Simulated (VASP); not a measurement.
# MgZnO4 (P4/mmm) in VASP: a series of runs

Runs on MgZnO4. Level: PBE. Tasks: single point.

Everything below comes from runs of VASP 6.6.1. Logs are shortened: lines on timing, memory, paths and dates and some standing lists are left out, and cuts for length are marked.

## Step 1: The cell of the first run

Symmetry: P4/mmm, No. 123, tetragonal system. Conventional cell: a = 3.252 Å, b = 3.252 Å, c = 5.486 Å, α = 90.00°, β = 90.00°, γ = 90.00°. Mg (site symmetry 4/mmm) has 10 O at 2.19 to 2.37 Å within 2.9 Å. Within 2.9 Å of Zn (site symmetry 4/mmm) lie 10 O at 2.18 to 2.37 Å. O (site symmetry 4mm) has 1 O at 1.11 Å within 1.5 Å. O (site symmetry 4mm) has 1 O at 1.12 Å within 1.5 Å.

## Step 2: Single point, PBE

INCAR

```
PREC = Accurate
ENCUT = 520
EDIFF = 1E-6
ISMEAR = 0
SIGMA = 0.1
LREAL = False
LASPH = True
NELM = 100
ALGO = Normal
ISIF = 2
LWAVE = False
LCHARG = True
GGA = PE
LELF = True
LVHAR = True
NBANDS = 28
```

KPOINTS

```
Automatic mesh
0
Gamma
  6 6 4
```

POSCAR

```
MgZnO4
1.0
    3.2515632500      0.0000000000      0.0000000000
    0.0000000000      3.2515632500      0.0000000000
    0.0000000000      0.0000000000      5.4857268000
Mg Zn O
1 1 4
Direct
    0.0000000000      0.0000000000      0.0000000000
    0.5000000000      0.5000000000      0.5000000000
    0.0000000000      0.0000000000      0.6013339800
    0.5000000000      0.5000000000      0.1024750000
    0.5000000000      0.5000000000      0.8975250000
    0.0000000000      0.0000000000      0.3986660200
```

Potentials or basis: VASP PAW PBE potentials, release 64 (Mg, Zn, O).

Started as:

```console
cat potpaw_PBE.64/Mg/POTCAR potpaw_PBE.64/Zn/POTCAR potpaw_PBE.64/O/POTCAR > POTCAR
mpirun -np 1 vasp_std > vasp.out
```

OUTCAR:

```text
PREC = Accurate
   ENCUT = 520
   EDIFF = 1E-6
   ISMEAR = 0
   LREAL = False
   LASPH = True
   NELM = 100
   ISIF = 2
   GGA = PE

 ion  position               nearest neighbor table
   1  0.000  0.000  0.000-   3 2.19   6 2.19   5 2.37   4 2.37   4 2.37   5 2.37   4 2.37   5 2.37
                             4 2.37   5 2.37
   2  0.500  0.500  0.500-   4 2.18   5 2.18   3 2.37   6 2.37   3 2.37   6 2.37   3 2.37   6 2.37
                             3 2.37   6 2.37
   3  0.000  0.000  0.601-   6 1.11   1 2.19   2 2.37   2 2.37   2 2.37   2 2.37
   4  0.500  0.500  0.102-   5 1.12   2 2.18   1 2.37   1 2.37   1 2.37   1 2.37
   5  0.500  0.500  0.898-   4 1.12   2 2.18   1 2.37   1 2.37   1 2.37   1 2.37
   6  0.000  0.000  0.399-   3 1.11   1 2.19   2 2.37   2 2.37   2 2.37   2 2.37

  LATTYP: Found a simple tetragonal cell.
 ALAT       =     3.2515632500
 C/A-ratio  =     1.6871044412

  Lattice vectors:

 A1 = (   3.2515632500,   0.0000000000,   0.0000000000)
 A2 = (   0.0000000000,   3.2515632500,   0.0000000000)
 A3 = (   0.0000000000,   0.0000000000,   5.4857268000)

Analysis of symmetry for initial positions (statically):
=====================================================================
 Subroutine PRICEL returns:
 Original cell was already a primitive cell.

 Routine SETGRP: Setting up the symmetry group for a
 simple tetragonal supercell.

 Subroutine GETGRP returns: Found 16 space group operations
 (whereof 16 operations were pure point group operations)
 out of a pool of 16 trial point group operations.

The static configuration has the point symmetry D_4h.

Analysis of symmetry for dynamics (positions and initial velocities):
=====================================================================
 Subroutine PRICEL returns:
 Original cell was already a primitive cell.

 Routine SETGRP: Setting up the symmetry group for a
 simple tetragonal supercell.

 Subroutine GETGRP returns: Found 16 space group operations
 (whereof 16 operations were pure point group operations)
 out of a pool of 16 trial point group operations.

The dynamic configuration has the point symmetry D_4h.

 Subroutine INISYM returns: Found 16 space group operations
 (whereof 16 operations are pure point group operations),
 and found     1 'primitive' translations

----------------------------------------------------------------------------------------

                                     Primitive cell

  volume of cell :      57.9987

  direct lattice vectors                    reciprocal lattice vectors
     3.251563250  0.000000000  0.000000000     0.307544379  0.000000000  0.000000000
     0.000000000  3.251563250  0.000000000     0.000000000  0.307544379  0.000000000
     0.000000000  0.000000000  5.485726800     0.000000000  0.000000000  0.182291251

  length of vectors
     3.251563250  3.251563250  5.485726800     0.307544379  0.307544379  0.182291251

  position of ions in fractional coordinates (direct lattice)
     0.000000000  0.000000000  0.000000000
     0.500000000  0.500000000  0.500000000
     0.000000000  0.000000000  0.601333980
     0.500000000  0.500000000  0.102475000
     0.500000000  0.500000000  0.897525000
     0.000000000  0.000000000  0.398666020

  ion indices of the primitive-cell ions
   primitive index   ion index
                 1           1
                 2           2
                 3           3
                 4           4
                 5           5
                 6           6

----------------------------------------------------------------------------------------

 KPOINTS: Automatic mesh

Automatic generation of k-mesh.
 Grid dimensions read from file:
 generate k-points for:    6    6    4

 Generating k-lattice:

  Cartesian coordinates                     Fractional coordinates (reciprocal lattice)
     0.051257396  0.000000000  0.000000000     0.166666667  0.000000000  0.000000000
     0.000000000  0.051257396  0.000000000     0.000000000  0.166666667  0.000000000
     0.000000000  0.000000000  0.045572813     0.000000000  0.000000000  0.250000000

  Length of vectors
     0.051257396  0.051257396  0.045572813

  Shift w.r.t. Gamma in fractional coordinates (k-lattice)
     0.000000000  0.000000000  0.000000000

 Subroutine IBZKPT returns following result:
 ===========================================

 Found     30 irreducible k-points:

 Following reciprocal coordinates:
            Coordinates               Weight
  0.000000  0.000000  0.000000      1.000000
  0.166667  0.000000  0.000000      4.000000
  0.333333  0.000000  0.000000      4.000000
  0.500000  0.000000  0.000000      2.000000
  0.166667  0.166667  0.000000      4.000000
  0.333333  0.166667  0.000000      8.000000
[... 16 lines left out ...]
  0.333333  0.000000  0.500000      4.000000
  0.500000  0.000000  0.500000      2.000000
 [... further k-points ...]
   k-points           NKPTS =     30   k-points in BZ     NKDIM =     30   number of bands    NBANDS=     28
   number of dos      NEDOS =    301   number of ions     NIONS =      6
   total plane-waves  NPLWV =  24192
   dimension x,y,z NGX =    24 NGY =   24 NGZ =   42
   dimension x,y,z NGXF=    48 NGYF=   48 NGZF=   84
   ions per type =               1   1   4
   NGX,Y,Z   is equivalent  to a cutoff of  12.27, 12.27, 12.73 a.u.
   NGXF,Y,Z  is equivalent  to a cutoff of  24.54, 24.54, 25.46 a.u.
 SYSTEM =  unknown system
   PREC   = accura    normal or accurate (medium, high low for compatibility)
   ISTART =      0    job   : 0-new  1-cont  2-samecut
   ICHARG =      2    charge: 1-file 2-atom 10-const
   ISPIN  =      1    spin polarized calculation?
   LNONCOLLINEAR =      F non collinear calculations
   LSORBIT =      F    spin-orbit coupling
   LASPH  =      T    aspherical Exc in radial PAW
   ENCUT  =  520.0 eV  38.22 Ry    6.18 a.u.   6.05  6.05 10.20*2*pi/ulx,y,z
   NELM   =    100;   NELMIN=  2; NELMDL= -5     # of ELM steps
   EDIFF  = 0.1E-05   stopping-criterion for ELM
   LREAL  =      F    real-space projection
   EDIFFG = 0.1E-04   stopping-criterion for IOM
   NSW    =      0    number of steps for IOM
   IBRION =     -1    ionic relax: 0-MD 1-quasi-New 2-CG
   NFREE  =      0    steps in history (QN), initial steepest desc. (CG)
   ISIF   =      2    stress and relaxation
   ISYM   =      2    0-nonsym 1-usesym 2-fastsym
   POTIM  = 0.5000    time-step for ionic-motion
   TEBEG  =    0.0;   TEEND  =   0.0 temperature during run
   PSTRESS=    0.0 pullay stress
   NELECT =      38.0000    total number of electrons
   NUPDOWN=      -1.0000    fix difference up-down
   EMIN   =  10.00;   EMAX   =-10.00  energy-range for DOS
   EFERMI =   0.00;   METHOD = LEGACY
   ISMEAR =     0;   SIGMA  =   0.10  broadening in eV -4-tet -1-fermi 0-gaus
   EFERMI_NEDOS =   21; number of points for ismear=-14 and -15
   IALGO  =     38    algorithm
   IMIX   =      4    mixing-type and parameters
     AMIX     =   0.40;   BMIX     =  1.00
     AMIX_MAG =   1.60;   BMIX_MAG =  1.00
  volume/ion in A,a.u.               =       9.67        65.23
  Fermi-wavevector in a.u.,A,eV,Ry     =   1.421881  2.686965 27.507508  2.021745
  Thomas-Fermi vector in A             =   2.542644
   LORBIT       =      0    0 simple, 1 ext, 2 COOP (PROOUT), +10 PAW based schemes
   GGA     = PE    functional components
   LHFCALC =     F    Hartree Fock is set to
   AEXX    =    0.0000 exact exchange contribution
   IVDW    =     0    specifies the selected vdW correction
   LEPSILON=     F    determine dielectric tensor
   LRPA    =     F    only Hartree local field effects (RPA)
 non-spin polarized calculation
 Gauss-broadening in eV      SIGMA  =   0.10
  energy-cutoff  :      520.00
  volume of cell :       58.00
 maximum number of plane-waves:      1584
   NGX = 13   NGY = 13   NGZ = 21

 number of electron      37.9999970 magnetization

 Free energy of the ion-electron system (eV)
  ---------------------------------------------------
  ext. energy  EPLUGINS =         0.00000000
  ---------------------------------------------------
  free energy    TOTEN  =       -17.03717457 eV

  energy without entropy =      -17.02490418  energy(sigma->0) =      -17.03103937

 E-fermi :   5.8406     XC(G=0): -11.0923

 val. band max:        5.8353128473   @ k =   0.1667   0.0000   0.2500
 cond. band min:       5.8824801709   @ k =   0.5000   0.3333   0.0000
 fundamental gap:      0.0471673236
 Fermi energy:         5.8406009937

 k-point     1 :       0.0000    0.0000    0.0000
  band No.  band energies     occupation
      1     -24.6756      2.00000
      2     -24.4974      2.00000
      3     -10.3451      2.00000
      4      -8.4079      2.00000
      5      -5.9286      2.00000
      6      -4.1359      2.00000
[... 20 lines left out ...]
     27      16.3213      0.00000
     28      17.8283      0.00000

 k-point     2 :       0.1667    0.0000    0.0000
  band No.  band energies     occupation
      1     -24.6445      2.00000
      2     -24.4874      2.00000
      3     -10.2076      2.00000
      4      -8.5148      2.00000
      5      -5.9485      2.00000
      6      -4.5919      2.00000
[... 20 lines left out ...]
     27      16.9284      0.00000
     28      17.2473      0.00000

 k-point     3 :       0.3333    0.0000    0.0000
  band No.  band energies     occupation
      1     -24.5741      2.00000
      2     -24.4735      2.00000
      3      -9.8356      2.00000
      4      -8.8275      2.00000
      5      -6.0201      2.00000
      6      -5.3708      2.00000
[... 20 lines left out ...]
     27      15.6220      0.00000
     28      17.1654      0.00000

 k-point     4 :       0.5000    0.0000    0.0000
  band No.  band energies     occupation
      1     -24.5279      2.00000
      2     -24.4775      2.00000
      3      -9.4341      2.00000
      4      -9.2010      2.00000
      5      -6.0391      2.00000
      6      -5.7538      2.00000
[... 578 lines left out ...]
     27      16.7687      0.00000
     28      17.0866      0.00000

 k-point    23 :       0.3333    0.0000    0.5000
  band No.  band energies     occupation
      1     -24.5492      2.00000
      2     -24.4968      2.00000
      3      -9.7221      2.00000
      4      -9.3890      2.00000
      5      -5.0820      2.00000
      6      -4.7859      2.00000
[... 20 lines left out ...]
     27      16.0523      0.00000
     28      16.9239      0.00000

 k-point    24 :       0.5000    0.0000    0.5000
  band No.  band energies     occupation
      1     -24.5271      2.00000
      2     -24.4761      2.00000
      3      -9.6712      2.00000
      4      -9.3452      2.00000
      5      -5.3677      2.00000
      6      -5.0111      2.00000
[... 20 lines left out ...]
     27      15.8104      0.00000
     28      16.6478      0.00000

 [... further k-points ...]
[... 5 lines left out ...]
  --------------------------------------------------------------------------------------
  -------------------------------------------------------------------------------------
  Total        1.1881090      1.1881090     67.1776955      0.0000000      0.0000000     -0.0000000
  in kB       32.8207341     32.8207341   1855.7398596      0.0000000      0.0000000     -0.0000000
  external PRESSURE =     640.4604426 kB  Pullay stress =       0.0000000 kB

 VOLUME and BASIS-vectors are now :
 -----------------------------------------------------------------------------
  energy-cutoff  :      520.00
  volume of cell :       58.00
      direct lattice vectors                 reciprocal lattice vectors
     3.251563250  0.000000000  0.000000000     0.307544379  0.000000000  0.000000000
     0.000000000  3.251563250  0.000000000     0.000000000  0.307544379  0.000000000
     0.000000000  0.000000000  5.485726800     0.000000000  0.000000000  0.182291251

 POSITION                                       TOTAL-FORCE (eV/Angst)
 -----------------------------------------------------------------------------------
      0.00000      0.00000      0.00000         0.000000      0.000000      0.000000
      1.62578      1.62578      2.74286         0.000000      0.000000      0.000000
      0.00000      0.00000      3.29875         0.000000      0.000000     30.611925
      1.62578      1.62578      0.56215         0.000000      0.000000     29.210482
      1.62578      1.62578      4.92358         0.000000      0.000000    -29.210482
      0.00000      0.00000      2.18697         0.000000     -0.000000    -30.611925
 -----------------------------------------------------------------------------------
    total drift:                                0.000000     -0.000000     -0.000000

  FREE ENERGIE OF THE ION-ELECTRON SYSTEM (eV)
  ---------------------------------------------------
  free  energy   TOTEN  =       -17.0371745684 eV

  energy  without entropy=      -17.0249041799  energy(sigma->0) =      -17.03103937
```

Run time: 42 s. Hardware: 1 thread of AMD EPYC 7R43 (Zen 3), shared host; peak memory 0.15 GiB.

Results:

```
Free energy            : -17.0372 eV
Pressure               : 64.0 GPa
Largest force          : 30.612 eV/Å
Band gap on the k mesh : zero (band 19 reaches 6.15 eV, above the bottom of band 20 at 5.33 eV)
```

Forces in eV/Å, atoms in the order of the input:
```
Mg    0.000   0.000   0.000
Zn    0.000   0.000   0.000
O     0.000   0.000  30.612
O     0.000   0.000  29.210
O     0.000   0.000 -29.210
O     0.000   0.000 -30.612
```

Caveat: the standard files for N, O and F lose accuracy on very short bonds; forces of over 1 eV/Å act on the atoms, so gaps and moduli don't describe the material at rest.

## Step 3: Single point, PBE

This run uses another cell than the first one, of 12.22 Å³/atom, 1.264 times its volume.

INCAR

```
SYSTEM = MgZnO4
ALGO = Normal
EDIFF = 1E-7
ENCUT = 520
GGA = PE
ISIF = 2
ISMEAR = 0
LASPH = .TRUE.
LCHARG = .FALSE.
LREAL = .FALSE.
LWAVE = .FALSE.
NBANDS = 28
NELM = 60
PREC = Accurate
SIGMA = 0.1
```

KPOINTS

```
k-points
0
G
  6 6 4
  0 0 0
```

POSCAR

```
MgZnO4
1.0
    2.8928295334      0.0000000000      0.0000000000
    0.0000000000      2.8928295334      0.0000000000
    0.0000000000      0.0000000000      8.7636464211
Mg Zn O
1 1 4
Direct
    0.0000000000      0.0000000000      0.0000000000
    0.5000000000      0.5000000000      0.5000000000
    0.0000000000      0.0000000000      0.5916349130
    0.5000000000      0.5000000000      0.0889737493
    0.5000000000      0.5000000000      0.9110262507
    0.0000000000      0.0000000000      0.4083650870
```

Potentials or basis: VASP PAW PBE potentials, release 64 (Mg, Zn, O).

Started as:

```console
cat potpaw_PBE.64/Mg/POTCAR potpaw_PBE.64/Zn/POTCAR potpaw_PBE.64/O/POTCAR > POTCAR
mpirun -np 1 vasp_std > vasp.out
```

Wall time 74 s (1 thread of AMD EPYC 7R43 (Zen 3), shared host); peak memory 0.19 GiB.

It converged, with:

* Free energy: -27.2725 eV
* Pressure: 0.4 GPa
* Largest force: 0.145 eV/Å
* Band gap on the k mesh: 0.87 eV, indirect (least direct gap 1.13 eV)

Forces on the atoms (eV/Å):
```
Mg   0.000  0.000  0.000
Zn   0.000  0.000  0.000
O    0.000  0.000  0.140
O    0.000  0.000  0.145
O    0.000  0.000 -0.145
O    0.000  0.000 -0.140
```

Stress tensor (GPa, compression positive):
```
0.11 0.00 0.00
0.00 0.11 0.00
0.00 0.00 1.01
```

Levels at points of the mesh, in eV from the valence-band top:
```csv
k point,band 17,band 18,band 19,band 20,band 21,band 22
"(0.00, 0.00, 0.00)",-0.32,-0.21,-0.21,0.98,1.39,3.36
"(0.50, 0.00, 0.00)",-1.79,-0.48,0.00,2.45,3.34,6.96
"(0.50, 0.50, 0.00)",-1.88,-1.05,-1.05,2.64,3.02,3.57
"(0.00, 0.00, 0.50)",-0.27,-0.26,-0.26,0.87,1.88,2.98
"(0.50, 0.00, 0.50)",-1.79,-0.48,0.00,2.39,3.31,6.99
"(0.50, 0.50, 0.50)",-1.86,-1.07,-1.07,2.62,2.82,3.85
```

## Step 4: Single point, PBE

This run uses another cell than the first one, of 12.70 Å³/atom, 1.314 times its volume.

INCAR

```
SYSTEM = MgZnO4
  ALGO = Normal
  EDIFF = 1E-7
  ENCUT = 520
  GGA = PE
  ISIF = 2
  ISMEAR = 0
  LASPH = .True.
  LCHARG = .False.
  LREAL = .False.
  LWAVE = .False.
  NBANDS = 28
  NELM = 60
  PREC = Accurate
  SIGMA = 0.02
```

KPOINTS

```
k-points
0
Gamma
  10 10 4
  0 0 0
```

POSCAR

```
MgZnO4
1.0
    2.8917536723      0.0000000000      0.0000000000
    0.0000000000      2.8917536723      0.0000000000
    0.0000000000      0.0000000000      9.1151476584
Mg Zn O
1 1 4
Direct
    0.0000000000      0.0000000000      0.0000000000
    0.5000000000      0.5000000000      0.5000000000
    0.0000000000      0.0000000000      0.5881128035
    0.5000000000      0.5000000000      0.0856131686
    0.5000000000      0.5000000000      0.9143868314
    0.0000000000      0.0000000000      0.4118871965
```

Started as:

```console
cat potpaw_PBE.64/Mg/POTCAR potpaw_PBE.64/Zn/POTCAR potpaw_PBE.64/O/POTCAR > POTCAR
mpirun -np 1 vasp_std > vasp.out
```

Wall time 2.6 min (1 thread of AMD EPYC 7R43 (Zen 3), shared host); peak memory 0.23 GiB.

The run converged. Its results:

```
Free energy            : -27.2771 eV
Pressure               : 0.3 GPa
Largest force          : 0.137 eV/Å
Band gap on the k mesh : 0.89 eV, indirect (least direct gap 1.15 eV)
```

Forces on the atoms (eV/Å):
```
Mg   0.000  0.000  0.000
Zn   0.000  0.000  0.000
O    0.000  0.000  0.137
O    0.000  0.000  0.125
O    0.000  0.000 -0.125
O    0.000  0.000 -0.137
```

Stress tensor (GPa, compression positive):
```
0.13 0.00 0.00
0.00 0.13 0.00
0.00 0.00 0.69
```

Levels at points of the mesh, in eV from the valence-band top:
```
           k point  band 16  band 17  band 18  band 19  band 20  band 21  band 22  band 23
(0.00, 0.00, 0.00)    -0.30    -0.30    -0.23    -0.23     0.96     1.41     3.26     4.16
(0.50, 0.00, 0.00)    -2.35    -1.79    -0.49     0.00     2.44     3.32     6.96     7.21
(0.50, 0.50, 0.00)    -1.87    -1.87    -1.06    -1.06     2.65     3.01     3.59     6.90
(0.00, 0.00, 0.50)    -0.27    -0.27    -0.26    -0.26     0.89     1.85     2.86     4.30
(0.50, 0.00, 0.50)    -2.32    -1.79    -0.49     0.00     2.40     3.30     6.99     7.25
(0.50, 0.50, 0.50)    -1.86    -1.86    -1.08    -1.08     2.64     2.89     3.76     6.96
```

(Part 1 of 3 ends here.)

The «fundamental gap» in VASP's log is the distance between the sampled levels on either side of the Fermi energy, which even a metal has on a finite mesh.
